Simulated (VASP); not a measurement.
Crystal: Os.

```
Os
1.0
     2.70474    0.00000    0.00000
    -1.35237    2.34237    0.00000
     0.00000    0.00000    8.83367
Os
4
Direct
  0.00000 0.00000 0.00000
  0.00000 0.00000 0.50000
  0.33333 0.66667 0.25000
  0.66667 0.33333 0.75000
```

| Item | Value |
| --- | --- |
| Program | VASP 6.6.1 |
| Task | relaxation of cell and atoms |
| Functional | LDA |
| Potentials or basis | VASP PAW LDA potentials, release 64 (Os) |
| Cutoff | 600 eV |
| k mesh | 13 × 13 × 4 |
| Occupations | fermi-dirac, width 0.1 eV |
| Spin | no spin polarisation |

At the start: pressure -6.3 GPa; volume 13.99 Å³/atom.

Q: How do energy, volume and symmetry change on relaxing?

A: Over 6 steps the energy falls by 9.1 meV/atom and the volume is 13.79 Å³/atom (-1.4 %); space group P6_3/mmc (No. 194, to 0.1 Å) before and after.

The path:
```
step  energy change (eV)  largest force (eV/Å)  pressure (GPa)  volume (Å³)
   1              0.0000                0.0000           -6.26        55.97
   2              0.3914                0.0000           35.74        51.62
   3             -0.0314                0.0000            1.21        55.01
   4             -0.0315                0.0000            1.58        54.97
   5             -0.0238                0.0000           -2.33        55.48
   6             -0.0363                0.0000           -0.02        55.17
```

Final structure:
```
Os
1.0
     2.70725    0.00000    0.00000
    -1.35363    2.34455    0.00000
     0.00000    0.00000    8.69125
Os
4
Direct
  0.00000 0.00000 0.00000
  0.00000 0.00000 0.50000
  0.33333 0.66667 0.25000
  0.66667 0.33333 0.75000
```

Caveat: the highest band isn't always empty, so the run may have too few bands.

Time and hardware: a run of the LDA cell relaxation behind this (4 atoms in its input) took 4.6 min of wall time on one MPI rank of Intel Xeon Platinum 8259CL (Skylake/Cascade Lake). Launch command: `mpirun -np 1 vasp_std > vasp.out`. The host was shared, so the time is rough.

A second look at the settings:

There is a warning in the output of the VASP run above:

```
Your highest band is occupied at some k-points! Unless you are
performing a calculation for an insulator or semiconductor, without
unoccupied bands, you have included TOO FEW BANDS!! Please increase
the parameter NBANDS in file INCAR to ensure that the highest band
is unoccupied at all k-points. It is always recommended to include
a few unoccupied bands to accelerate the convergence of
molecular-dynamics runs (even for insulators or semiconductors),
since the presence of unoccupied bands improves wavefunction
prediction and helps to suppress 'band-crossings'.
```

With 20 bands the highest one wasn't always empty. A run without an empty band can't tell whether further states should be occupied, and if they should, its results are off.

So the calculation was run again with this line in the INCAR, and nothing else changed:

```
NBANDS = 28
```

The warning no longer appears.

|  | first run | second run |
| --- | --- | --- |
| relaxed volume per atom (Å³) | 13.79 | 13.79 |
| relaxed length of the first cell vector (Å) | 2.707 | 2.707 |
| relaxed length of the third cell vector (Å) | 8.691 | 8.691 |

Here the values hardly move, which could only be known by checking.

Both runs used VASP 6.6.1, the later one in a build with local bug fixes. The second took 223 s on one core of an Intel Xeon 6975P-C, on a shared host.
